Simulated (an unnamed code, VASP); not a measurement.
## Cross-check of Mo2N between VASP and the unnamed code

Wanted: the spread between two codes on one cell, functional and k mesh. The cell is taken from a series of runs on this material, whose earlier steps may have relaxed, scaled, displaced or heated it; both programs get it as it stands.

Program: the unnamed code. Level of theory: plane waves, with VASP 6.6.1 beside it; PBE. Results are calculated unless marked as measured.

## 1. Set-up

The cell holds 3 atoms: 1 N and 2 Mo. Cell: a = 2.801 Å, b = 2.759 Å, c = 28.600 Å, α = 90.0°, β = 90.0°, γ = 120.5°. Vacuum lies along c.

## 2. The unnamed code: zone-centre phonons, PBE

The unnamed code runs on its PAW soft_1 files.

Second derivatives magnify differences that forces hide, and they need a tight electronic threshold.

The input, input.yaml:

```yaml
crystal:
  lattice:
    - [2.8011454422, 0.0, 0.0]
    - [-1.4005727211, 2.3773458504, 0.0]
    - [0.0, 0.0, 28.6]
  atoms:
    - { symbol: "N", position: [0.0, 0.0, 0.3496503497] }
    - { symbol: Mo, position: [0.3359409353, 0.6718818706, 0.3991721001] }
    - { symbol: Mo, position: [0.6640590647, 0.3281181294, 0.3001285993] }
  periodic: [true, true, false]
kpoints:
  mp_grid: { grid: [18, 18, 1] }
hamiltonian:
  xc: pbe
  pseudopotentials: { kind: paw, paw: { folder: soft_1 } }
scf:
  occupations: { method: methfessel_paxton, width: 0.2 }
output:
  eigenvalues: true
phonons:
  method: dfpt
```

The run is started by

```console
$ dft run input.yaml --threads 4 --pin off --max-ram 16384MiB --backend cpu --events-out ev --progress --plain --runs-dir out
```

Numbers of over 12 decimals in the logs are rounded to 6 here.

The program printed:

```text
Warning: crystal.symmetry: narrowed to the stabiliser of the run's FFT grids — unitary ops 4 → 2. A phonons.method: dfpt run fills in the rows of the dynamical matrix that it does not solve by its symmetry operations, which is exact only for operations that map its FFT grids onto themselves: filled in by any other, the frequencies could depend on the order in which like atoms are typed, or, by more than the grids' own error, on where the crystal sits among the grids' points. Excluded: 2 operations. The run can therefore solve more perturbations, solve them on more k-points, or both, and cost more. [rest of the remark cut]
Engine: dft, aarch64-unknown-linux-gnu
Pseudopotentials: kind: paw
Pseudopotential: N, paw, valence charge 5, recommended cutoff 420 eV (normal), soft_1/N.paw
Pseudopotential: Mo, paw, valence charge 14, recommended cutoff 420 eV (normal), soft_1/Mo.paw
Functional definition: PBE
  parameter kappa = 0.804
  parameter beta = 0.066725
  exchange = pbe_x(kappa = kappa, mu = beta*pi^2/3)
  correlation = pbe_c(beta = beta)
Crystal: 3 atoms, lattice volume = 190.456 Å³
Basis set: ecut = 420 eV, 3757 PW (Γ), exchange–correlation on 40×40×384 points (8 copies of the dense FFT grid, shifted against one another)
Bands: 21, of which v1, the nominal top of the filled ones, is band 17 counted from 1 (16 counted from 0)
Symmetry: 4 space group operations
k-points: 91 of 324 (irreducible under 2 space group operations, time reversal used)
Non-local potential: N, projectors of the file, l = 0: 2, l = 1: 2, l = 2: 1
Non-local potential: Mo, projectors of the file, l = 0: 3, l = 1: 2, l = 2: 2, l = 3: 1
PAW form: soft (Blöchl's): semilocal exchange-correlation on the pseudo side does not see the compensation charge
PAW one-centre angular grid: N, 110 points (default); XC on 64 Gauss nodes
PAW one-centre angular grid: Mo, 590 points (default); XC on 64 Gauss nodes
Initial density: superposition of atomic densities (neutral atoms: chi_scale 0, normalization atom)
Initial wavefunctions: pseudopotential atomic-orbital guess
Functional: x = pbe(κ = 0.804, μ = 0.219515), c = pbe(β = 0.066725)
SCF iter   1: F=—  HF=-10297.522206 eV  |F-HF|=—  |Δ(HF+E_count)|=         —  Δρ=7.77e-2  dr2=1.57e1  ethr=3.10e-3  ⟨swp⟩=11.5  Hψ=15510  notcnv=0
preconditioner: auto → LDOS  [metal: Δε(μ)=0.028 eV  Ē_g=8.038 eV  σ=0.200 eV  W_gap=0.12  n_scr=18 (ndim 8)  ℏωp=11.1 eV  f_vac=0.732  D(μ)=2.48/eV (n_scr^D=12)  β→1.0]
SCF iter   2: F=—  HF=-10294.418402 eV  |F-HF|=—  |Δ(HF+E_count)|=    3.10e0  S|Δr|=    0.00e0  Δρ=4.03e-2  dr2=2.56e0  ethr=3.10e-3  ⟨swp⟩=11.6  Hψ=24953  notcnv=0
automatic band count: the SCF goes on with 25 bands, as 21 were too few: they end inside the smearing window of the response
SCF iter   3: F=—  HF=-10293.913380 eV  |F-HF|=—  |Δ(HF+E_count)|=   5.05e-1  S|Δr|=    0.00e0  Δρ=8.42e-3  dr2=1.54e-1  ethr=3.10e-3  ⟨swp⟩=3.7  Hψ=6647  notcnv=0  defer=144
SCF iter   4: F=—  HF=-10293.882728 eV  |F-HF|=—  |Δ(HF+E_count)|=   3.07e-2  S|Δr|=    0.00e0  Δρ=1.51e-3  dr2=8.97e-3  ethr=4.68e-4  ⟨swp⟩=3.8  Hψ=5118  notcnv=0  defer=144
SCF iter   5: F=—  HF=-10293.882448 eV  |F-HF|=—  |Δ(HF+E_count)|=   2.80e-4  S|Δr|=    0.00e0  Δρ=5.32e-4  dr2=8.00e-4  ethr=2.72e-5  ⟨swp⟩=3.7  Hψ=4718  notcnv=0  defer=144
SCF iter   6: F=—  HF=-10293.882498 eV  |F-HF|=—  |Δ(HF+E_count)|=   4.98e-5  S|Δr|=    0.00e0  Δρ=1.66e-4  dr2=9.20e-5  ethr=2.42e-6  ⟨swp⟩=4.2  Hψ=5136  notcnv=0  defer=144
SCF iter   7: F=—  HF=-10293.882550 eV  |F-HF|=—  |Δ(HF+E_count)|=   5.21e-5  S|Δr|=    0.00e0  Δρ=4.78e-5  dr2=1.39e-5  ethr=2.79e-7  ⟨swp⟩=3.5  Hψ=4122  notcnv=0  defer=144
SCF iter   8: F=—  HF=-10293.882549 eV  |F-HF|=—  |Δ(HF+E_count)|=   9.73e-7  S|Δr|=    0.00e0  Δρ=1.16e-5  dr2=1.01e-6  ethr=4.22e-8  ⟨swp⟩=3.1  Hψ=3566  notcnv=0  defer=144
SCF iter   9: F=—  HF=-10293.882704 eV  |F-HF|=—  |Δ(HF+E_count)|=   1.54e-4  S|Δr|=    0.00e0  Δρ=3.70e-6  dr2=2.43e-8  ethr=3.07e-9  ⟨swp⟩=3.7  Hψ=4618  notcnv=0  defer=144
SCF iter  10: F=—  HF=-10293.882704 eV  |F-HF|=—  |Δ(HF+E_count)|=   1.42e-8  S|Δr|=    0.00e0  Δρ=8.43e-7  dr2=1.11e-9  ethr=7.36e-11  ⟨swp⟩=3.9  Hψ=5027  notcnv=0  defer=144
SCF iter  11: F=—  HF=-10293.882704 eV  |F-HF|=—  |Δ(HF+E_count)|=   4.58e-9  S|Δr|=    0.00e0  Δρ=2.30e-7  dr2=7.27e-11  ethr=3.35e-12  ⟨swp⟩=4.1  Hψ=5181  notcnv=0  defer=144
SCF iter  12: F=-10293.882704 eV  HF=-10293.882704 eV  |F-HF|=1.27e-11  |Δ(HF+E_count)|=  7.91e-10  S|Δr|=    0.00e0  Δρ=3.35e-8  dr2=1.50e-12  ethr=1.00e-12  ⟨swp⟩=24.9  Hψ=21692  notcnv=0
SCF 1 converged in 12 iterations: F = -10293.882704 eV  dr2 = 1.50e-12
  greatest PAW one-centre occupation: 0.999 electrons in one spin orbital (limit 2), on the Mo atom at site 2 (counted from 0), in its partial waves of l = 0
DFPT response loops at Γ: preconditioner auto → none (partly filled bands, converged f_vac=0.737); β = 0.50; Broyden in place of MSR1
SCF converged after 12 iterations
Stability not checked: this state was not tested for a lower state beside it, because cold or Methfessel-Paxton smearing, or corrected tetrahedra, fill the levels in a way that the test cannot read (fill_not_monotonic; see scf.lower_state_search)
Free energy (F): -10293.882704 eV
Harris-Foulkes:  -10293.882704 eV  (|F-HF|=1.27e-11)
Internal energy: -10293.882269 eV  (E = F + TS)
E sigma→0 (E₀):  -10293.882595 eV
Entropy (-TS):   -0.000435 eV (-0.145 meV/atom)
Fermi energy:    -5.087051 eV
--- Per-component energies (eV) ---
  E_band       = -926.784509
  E_kinetic    = 971.984383
  E_local      = -83980.987032  (includes V_loc(G=0)·N_el)
  E_nonlocal   = 333.177170
  E_hartree    = 41300.167740
  E_xc         = -409.640798
  E_vxc        = -511.788373  (∫ρ·V_xc dr)
  E_paw        = -6551.715207  (= ΣΔE_a)
  E_vpaw       = -339.507066  (= ΣTr[D̂ρ^β])
  E_aug_tail   = 0.000986  (compensation charges beyond the density's cutoff)
  E_ewald      = 38043.130488
  E_smearing   = -0.000435  (= −TS)
  E_closure    = 0.000000  (closes the sum)
  Σ components = -10293.882704   (vs F -10293.882704, Δ=0.00e0)
--- Band table (eV; the first three rows and the last of 91) ---
  k-point 0: bands = [... 13 lower, -6.4687, -6.0986, -6.0750, -6.0523, -5.6269, -4.8240, -4.4806, -4.0480, ... 4 higher]
  k-point 1: bands = [... 13 lower, -6.4546, -6.3593, -6.0440, -6.0035, -5.6045, -4.8759, -4.5804, -3.9716, ... 4 higher]
  k-point 2: bands = [... 13 lower, -6.9731, -6.2443, -6.0359, -5.9452, -5.5012, -4.9208, -4.6765, -3.8428, ... 4 higher]
  k-point 90: bands = [... 13 lower, -6.9111, -6.5929, -6.2914, -5.0743, -3.8768, -3.4582, -2.3240, -2.2910, ... 4 higher]
  ° read free of the cell's end (the report's vacuum.weakly_bound_levels)
--- Phonons (Γ-DFPT): 9 representative perturbations + reference, on 91 of 324 k-points (Σ response iterations 48) ---
  ASR residual: 3.881e-5 → 0.000e0 eV/Å²; symmetrization residual: 1.454e-5 eV/Å²
  The last average, over the group as it would stand without the narrowing to the FFT grids, took up to 1.369e-6 eV/Å² of the zone centre's force constants
  ASR residual per site (eV/Å²): 3.88e-5 3.52e-5 3.37e-5
  Γ frequencies (cm⁻¹): 0.00 0.00 0.00 119.55 124.44 192.31 284.27 296.49 577.75
  non-analytic LO–TO correction: not included (Born effective charges unavailable; polar crystals: no LO–TO splitting at Γ)
```

It took 2.1 min on 4 threads of Arm Neoverse V1, shared host; peak memory 1.3 GiB.

In the SCF lines HF is the Harris–Foulkes energy and dr2 the Hartree energy of the density residual, in eV; the loop may stop once dr2 is under the threshold and the program's other checks hold. Hψ counts applications of the Hamiltonian.

(Continued in part 2 of 2.)

[Lines on the potential files, build, host, timing and source positions are cut from VASP's logs without a mark.]

[Logs are printed without paths, hosts, clocks, repeated set-up lines and the standing remarks that a program may print on its own settings, such as how far it seeks lower states.]

[Hosts, paths, dates, database ids (printed as entryN), source tags and the programs' standing remarks are cut or masked in the printed files.]

[VASP runs that did not converge can be left out without a line of their own.]
